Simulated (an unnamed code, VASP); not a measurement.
# InSe: VASP beside the unnamed code, part 2 of 3

One calculation is typed for both programs; each brings its own data sets. How far apart do they land? The cell is taken from a series of runs on this material, whose earlier steps may have relaxed, scaled, displaced or heated it; both programs get it as it stands.

VASP 6.6.1 and the unnamed code.

So far: The starting structure; the unnamed code: zone-centre phonons, PBEsol.

### 3. VASP: zone-centre phonons, PBEsol

Level of this step: PBEsol; plane waves and PAW (In_d, Se) (VASP).

The same cell, functional and mesh now go to VASP, with its own data sets.

Lines of VASP's logs that name or quote its potential files are left out.

File INCAR:

```
SYSTEM = InSe
PREC = Accurate
ENCUT = 500
EDIFF = 1E-08
NELM = 120
ISMEAR = 0
SIGMA = 0.01
LREAL = .FALSE.
ALGO = Normal
GGA = PS
NBANDS = 25
LORBIT = 11
LWAVE = .FALSE.
LCHARG = .FALSE.
ISIF = 2
LDIPOL = .TRUE.
IDIPOL = 3
DIPOL = 0.5 0.5 0.323
LVHAR = .TRUE.
IBRION = 8
LASPH = .TRUE.
GGA_COMPAT = .FALSE.
EFERMI = MIDGAP
NELMDL = -8
KPAR = 2
```

File POSCAR:

```
InSe
1.0
    3.8762034814      0.0000000000      0.0000000000
   -1.9381017407      3.3568906851      0.0000000000
    0.0000000000      0.0000000000     34.0999600000
In Se
2 2
Direct
    0.3333333333      0.6666666667      0.3631382323
    0.3333333333      0.6666666667      0.2820238148
    0.6666666667      0.3333333333      0.4027134098
    0.6666666667      0.3333333333      0.2424486373
```

File KPOINTS:

```
Automatic mesh
0
Gamma
9 9 1
0 0 0
```

PAW data sets: In_d and Se (PBE family, release 64).

On the command line:

```console
$ mpirun -np 2 vasp_std
```

Output:

```text
[banner, memory and clock lines left out]
running    2 mpi-ranks, on    1 nodes
 distrk:  each k-point on    1 cores,    2 groups
 distr:  one band on    1 cores,    1 groups

 POSCAR found type information on POSCAR InSe
 POSCAR found :  2 types and       4 ions
|                                                                             |
|               ----> ADVICE to this user running VASP <----                  |
|                                                                             |
|     You enforced a specific xc type in the INCAR file but a different       |
|     [... a line on the potential file left out ...]
|     I HOPE YOU KNOW WHAT YOU ARE DOING!                                     |
|                                                                             |

 LDA part: xc-table for (Slater+PW92), standard interpolation
 POSCAR, INCAR and KPOINTS ok, starting setup
 FFT: planning ... GRIDC
 FFT: planning ... GRID_SOFT
 FFT: planning ... GRID
 WAVECAR not read
 entering main loop
       N       E                     dE             d eps       ncg     rms          rms(c)
DAV:   1     0.304616962777E+03    0.30462E+03   -0.14674E+04   688   0.114E+03
DAV:   2     0.191186948817E+02   -0.28550E+03   -0.28270E+03   702   0.287E+02
DAV:   3    -0.148898613825E+02   -0.34009E+02   -0.33352E+02   806   0.127E+02
DAV:   4    -0.159497630010E+02   -0.10599E+01   -0.10575E+01   743   0.275E+01
DAV:   5    -0.159881377306E+02   -0.38375E-01   -0.38371E-01   957   0.472E+00
DAV:   6    -0.159890189387E+02   -0.88121E-03   -0.88119E-03   967   0.643E-01
DAV:   7    -0.159890316412E+02   -0.12703E-04   -0.12702E-04   928   0.715E-02
DAV:   8    -0.159890321613E+02   -0.52005E-06   -0.52024E-06   959   0.133E-02    0.688E+00
DAV:   9    -0.155473158491E+02    0.44172E+00   -0.95975E-01   819   0.170E+01    0.413E+00
DAV:  10    -0.155043064340E+02    0.43009E-01   -0.45715E-01   903   0.584E+00    0.750E-01
DAV:  11    -0.154992097787E+02    0.50967E-02   -0.50170E-02   917   0.282E+00    0.589E-01
DAV:  12    -0.154988633736E+02    0.34641E-03   -0.59897E-03   716   0.407E-01    0.155E-01
DAV:  13    -0.154986701545E+02    0.19322E-03   -0.50581E-04   965   0.236E-01    0.608E-02
DAV:  14    -0.154985712879E+02    0.98867E-04   -0.25698E-04   781   0.953E-02    0.261E-02
[...]
DAV:  24    -0.154988161547E+02   -0.21155E-05   -0.38950E-08   598   0.832E-04    0.205E-04
DAV:  25    -0.154988178160E+02   -0.16614E-05   -0.25389E-08   541   0.556E-04    0.149E-04
DAV:  26    -0.154988190422E+02   -0.12262E-05   -0.27109E-08   565   0.507E-04    0.817E-05
DAV:  27    -0.154988193432E+02   -0.30104E-06   -0.12832E-09   584   0.199E-04    0.494E-05
DAV:  28    -0.154988195863E+02   -0.24303E-06   -0.14539E-09   492   0.194E-04    0.548E-05
DAV:  29    -0.154988196420E+02   -0.55718E-07    0.34047E-10   499   0.198E-04    0.282E-05
DAV:  30    -0.154988196539E+02   -0.11892E-07    0.60010E-10   445   0.769E-05    0.127E-05
DAV:  31    -0.154988196601E+02   -0.62550E-08    0.63376E-10   379   0.404E-05
   1 F= -.15498820E+02 E0= -.15498820E+02  d E =0.000000E+00
 Linear response reoptimize wavefunctions to high precision
DAV:   1    -0.154988196621E+02   -0.19804E-08    0.65343E-10   440   0.268E-05
DAV:   2    -0.154988196621E+02   -0.36380E-10    0.66741E-10   397   0.139E-05
 Linear response DOF=           4
 Linear response progress:
  Degree of freedom:   1/  4
       N       E                     dE             d eps       ncg     rms          rms(c)
RMM:   1    -0.230612152298E+00   -0.23061E+00   -0.78161E-02  2872   0.448E+00
RMM:   2    -0.232398813990E+00   -0.17867E-02   -0.18264E-02  3261   0.110E+00    0.958E-02
RMM:   3    -0.232565748852E+00   -0.16693E-03   -0.24819E-03  3673   0.355E-01    0.366E-02
RMM:   4    -0.232487540912E+00    0.78208E-04   -0.23478E-04  3758   0.121E-01    0.284E-02
RMM:   5    -0.232482965295E+00    0.45756E-05   -0.24405E-05  3816   0.450E-02    0.535E-03
RMM:   6    -0.232474300321E+00    0.86650E-05    0.77277E-06  4116   0.190E-02    0.246E-03
RMM:   7    -0.232472409981E+00    0.18903E-05    0.73504E-06  3999   0.667E-03    0.164E-03
RMM:   8    -0.232464935829E+00    0.74742E-05    0.41699E-06  3829   0.326E-03    0.661E-04
RMM:   9    -0.232467785733E+00   -0.28499E-05    0.40128E-06  4108   0.168E-03    0.361E-04
RMM:  10    -0.232468174465E+00   -0.38873E-06    0.21227E-06  4367   0.861E-04    0.294E-04
RMM:  11    -0.232468030194E+00    0.14427E-06    0.85837E-07  3981   0.471E-04    0.130E-04
RMM:  12    -0.232467828508E+00    0.20169E-06    0.80688E-07  4154   0.268E-04    0.791E-05
RMM:  13    -0.232467796843E+00    0.31665E-07    0.41099E-07  3946   0.171E-04    0.525E-05
RMM:  14    -0.232467925907E+00   -0.12906E-06    0.29136E-07  4057   0.105E-04    0.173E-05
RMM:  15    -0.232467938196E+00   -0.12289E-07    0.15492E-07  4156   0.667E-05    0.200E-05
RMM:  16    -0.232467950667E+00   -0.12471E-07    0.10670E-07  3789   0.452E-05    0.215E-05
RMM:  17    -0.232467946617E+00    0.40505E-08    0.71424E-08  3815   0.331E-05    0.209E-05
 first order change of Fermi-energy  -0.23191E+00
 force on displaced ion       1 direction 1 :  -5.482   0.000   0.000
 Linear response progress:
  Degree of freedom:   2/  4
       N       E                     dE             d eps       ncg     rms          rms(c)
RMM:   1    -0.407189736544E+00   -0.40719E+00    0.21457E-01   832   0.131E+01
RMM:   2    -0.269099550803E+00    0.13809E+00   -0.33296E-01   985   0.704E+00    0.643E-01
RMM:   3    -0.248355593428E+00    0.20744E-01   -0.78491E-02  1097   0.241E+00    0.226E-01
RMM:   4    -0.248935395488E+00   -0.57980E-03   -0.75985E-03  1146   0.649E-01    0.179E-01
RMM:   5    -0.248859972879E+00    0.75423E-04   -0.99722E-04  1166   0.220E-01    0.153E-01
RMM:   6    -0.248773663659E+00    0.86309E-04   -0.29329E-04  1134   0.104E-01    0.651E-02
RMM:   7    -0.248761035413E+00    0.12628E-04   -0.16821E-04  1029   0.871E-02    0.198E-02
RMM:   8    -0.248741899330E+00    0.19136E-04   -0.62541E-05  1182   0.382E-02    0.152E-02
RMM:   9    -0.248722090825E+00    0.19809E-04   -0.24337E-06  1122   0.179E-02    0.181E-02
RMM:  10    -0.248736997266E+00   -0.14906E-04   -0.14487E-05  1025   0.105E-02    0.130E-02
RMM:  11    -0.248742254676E+00   -0.52574E-05   -0.58780E-06  1142   0.543E-03    0.911E-03
RMM:  12    -0.248757386493E+00   -0.15132E-04   -0.22081E-06  1020   0.794E-03    0.165E-03
RMM:  13    -0.248762384428E+00   -0.49979E-05   -0.28666E-06  1173   0.394E-03    0.198E-03
RMM:  14    -0.248764704917E+00   -0.23205E-05    0.34920E-07  1140   0.188E-03    0.893E-04
[...]
RMM:  19    -0.248778393079E+00   -0.13425E-05    0.91644E-08  1178   0.450E-04    0.121E-04
RMM:  20    -0.248778546179E+00   -0.15310E-06    0.55811E-08  1178   0.185E-04    0.180E-04
RMM:  21    -0.248778139795E+00    0.40638E-06    0.43793E-08  1167   0.182E-04    0.367E-05
RMM:  22    -0.248777992116E+00    0.14768E-06    0.30833E-08  1174   0.873E-05    0.183E-05
RMM:  23    -0.248777777918E+00    0.21420E-06    0.30735E-08  1063   0.797E-05    0.838E-05
RMM:  24    -0.248777656272E+00    0.12165E-06    0.30725E-08  1179   0.599E-05    0.212E-05
RMM:  25    -0.248777607235E+00    0.49037E-07    0.89181E-09  1189   0.430E-05    0.903E-06
RMM:  26    -0.248777597360E+00    0.98758E-08    0.11606E-08  1183   0.290E-05    0.247E-06
 first order change of Fermi-energy  -0.55264E+00
 force on displaced ion       1 direction 3 :   0.000   0.000  -7.871
 Linear response progress:
  Degree of freedom:   3/  4
       N       E                     dE             d eps       ncg     rms          rms(c)
RMM:   1    -0.810163856214E-01   -0.81016E-01    0.74997E-02  4157   0.151E+00
RMM:   2    -0.787141390587E-01    0.23022E-02   -0.23398E-03  3103   0.533E-01    0.115E-01
RMM:   3    -0.792871163690E-01   -0.57298E-03   -0.10334E-03  3752   0.200E-01    0.486E-02
RMM:   4    -0.794777133192E-01   -0.19060E-03   -0.14460E-04  3807   0.681E-02    0.155E-02
RMM:   5    -0.795394500309E-01   -0.61737E-04   -0.10634E-05  3952   0.201E-02    0.661E-03
RMM:   6    -0.795358248714E-01    0.36252E-05   -0.11837E-06  3931   0.653E-03    0.218E-03
RMM:   7    -0.795355900280E-01    0.23484E-06   -0.67825E-07  4028   0.224E-03    0.757E-04
RMM:   8    -0.795379017662E-01   -0.23117E-05   -0.63659E-08  3974   0.988E-04    0.297E-04
RMM:   9    -0.795384139892E-01   -0.51222E-06    0.45713E-07  4212   0.341E-04    0.986E-05
RMM:  10    -0.795382766127E-01    0.13738E-06   -0.63160E-08  4055   0.141E-04    0.197E-05
RMM:  11    -0.795382963723E-01   -0.19760E-07    0.12147E-08  4406   0.652E-05    0.891E-06
RMM:  12    -0.795383047194E-01   -0.83471E-08   -0.30717E-09  4100   0.301E-05    0.493E-06
 first order change of Fermi-energy   0.23186E+00
 force on displaced ion       3 direction 1 :  -5.586  -0.001  -0.000
 Linear response progress:
  Degree of freedom:   4/  4
       N       E                     dE             d eps       ncg     rms          rms(c)
RMM:   1    -0.183694340711E+00   -0.18369E+00   -0.14583E-01  1175   0.628E+00
RMM:   2    -0.119315227951E+00    0.64379E-01   -0.18713E-01   946   0.356E+00    0.285E-01
RMM:   3    -0.106531504859E+00    0.12784E-01   -0.71357E-03   987   0.138E+00    0.862E-02
RMM:   4    -0.107073513992E+00   -0.54201E-03   -0.61351E-04   989   0.485E-01    0.489E-02
RMM:   5    -0.107342423843E+00   -0.26891E-03   -0.83569E-04  1072   0.158E-01    0.278E-02
RMM:   6    -0.107394562086E+00   -0.52138E-04   -0.61590E-04  1022   0.797E-02    0.226E-02
RMM:   7    -0.107382898182E+00    0.11664E-04    0.26259E-05  1084   0.330E-02    0.172E-02
RMM:   8    -0.107409549883E+00   -0.26652E-04   -0.78980E-05  1092   0.105E-02    0.183E-02
RMM:   9    -0.107388165271E+00    0.21385E-04   -0.41389E-05   982   0.668E-03    0.363E-02
RMM:  10    -0.107488985214E+00   -0.10082E-03   -0.21749E-05  1129   0.141E-02    0.991E-03
RMM:  11    -0.107487728275E+00    0.12569E-05   -0.71224E-06  1076   0.342E-03    0.620E-03
RMM:  12    -0.107494387678E+00   -0.66594E-05   -0.63120E-06  1057   0.137E-03    0.857E-03
RMM:  13    -0.107515844099E+00   -0.21456E-04   -0.26101E-06  1111   0.443E-03    0.101E-02
RMM:  14    -0.107531012503E+00   -0.15168E-04   -0.20618E-06  1153   0.426E-03    0.671E-03
[...]
RMM:  25    -0.107541045015E+00    0.23700E-06    0.57286E-08  1038   0.158E-04    0.984E-05
RMM:  26    -0.107540714680E+00    0.33034E-06   -0.10494E-07  1018   0.981E-05    0.503E-05
RMM:  27    -0.107540397789E+00    0.31689E-06    0.86924E-08  1134   0.700E-05    0.363E-05
RMM:  28    -0.107540265330E+00    0.13246E-06    0.74327E-08  1067   0.463E-05    0.271E-05
RMM:  29    -0.107540154257E+00    0.11107E-06    0.71541E-08  1123   0.342E-05    0.776E-06
RMM:  30    -0.107540118355E+00    0.35902E-07    0.30071E-08  1029   0.233E-05    0.934E-06
RMM:  31    -0.107540086305E+00    0.32050E-07    0.68771E-10  1124   0.217E-05    0.221E-06
RMM:  32    -0.107540079271E+00    0.70338E-08    0.14231E-08  1024   0.184E-05    0.288E-06
 first order change of Fermi-energy   0.37969E+00
 force on displaced ion       3 direction 3 :  -0.000  -0.000 -10.043
 Linear response finished
```

Hardware: 2 MPI ranks of Intel Xeon 6975P-C (Granite Rapids), shared host.

### Correction: the dipole correction in a response run

The input of VASP's phonon run in step 3 combines linear response (IBRION = 8) with the dipole correction (LDIPOL). VASP doesn't warn of that, but in this version the combination can spoil the modes that move atoms along the normal. The modes show it: a free slab can be moved in any direction at no cost, so three of them must be zero, yet only two lie within 10 cm⁻¹ of zero.

The rerun leaves the dipole correction out. Changes to INCAR:

```diff
-LDIPOL = .TRUE.
-IDIPOL = 3
-DIPOL = 0.5 0.5 0.323
-LVHAR = .TRUE.
-KPAR = 2
+KPAR = 4
```

KPAR shares the k points among the ranks. The runs side by side:

| run | LDIPOL |
| --- | --- |
| first run | on |
| rerun | off |
| finite displacements | on |

The modes in cm⁻¹, with imaginary ones negative and each column sorted, so that a row need not be the same vibration throughout:

| no. | first run | rerun | finite displacements |
| --- | --- | --- | --- |
| 1 | -94.7 | -0.3 | -0.2 |
| 2 | -0.2 | -0.2 | -0.1 |
| 3 | -0.2 | -0.2 | -0.1 |
| 4 | 37.0 | 37.0 | 36.5 |
| 5 | 37.0 | 37.0 | 36.5 |
| 6 | 108.8 | 108.7 | 108.7 |
| 7 | 175.7 | 175.7 | 175.7 |
| 8 | 175.7 | 175.7 | 175.7 |
| 9 | 179.4 | 179.4 | 179.4 |
| 10 | 179.4 | 179.4 | 179.4 |
| 11 | 215.9 | 212.4 | 212.7 |
| 12 | 238.7 | 238.7 | 238.7 |

Finite displacements (IBRION = 6) are an independent check, and do work with the dipole correction. Row by row, the rerun and that check differ by at most 0.5 cm⁻¹. The first run was on 2 MPI ranks of Intel Xeon 6975P-C (Granite Rapids), shared host. The new runs used another build of VASP 6.6.1, on 4 MPI ranks of AMD EPYC (Zen 4) in a virtual machine, shared host.

Row by row, the first run and the rerun differ most at no. 1 (-94.7 against -0.3 cm⁻¹). The new values replace the first ones. The other numbers above are still those of the first settings.

(Continued in part 3 of 3.)

[Lines on the potential files, build, host, timing and source positions are cut from VASP's logs without a mark.]

[Logs are printed without paths, hosts, clocks, repeated set-up lines and the standing remarks that a program may print on its own settings, such as how far it seeks lower states.]

[Hosts, paths, dates, database ids (printed as entryN), source tags and the programs' standing remarks are cut or masked in the printed files.]

[VASP runs that did not converge can be left out without a line of their own.]
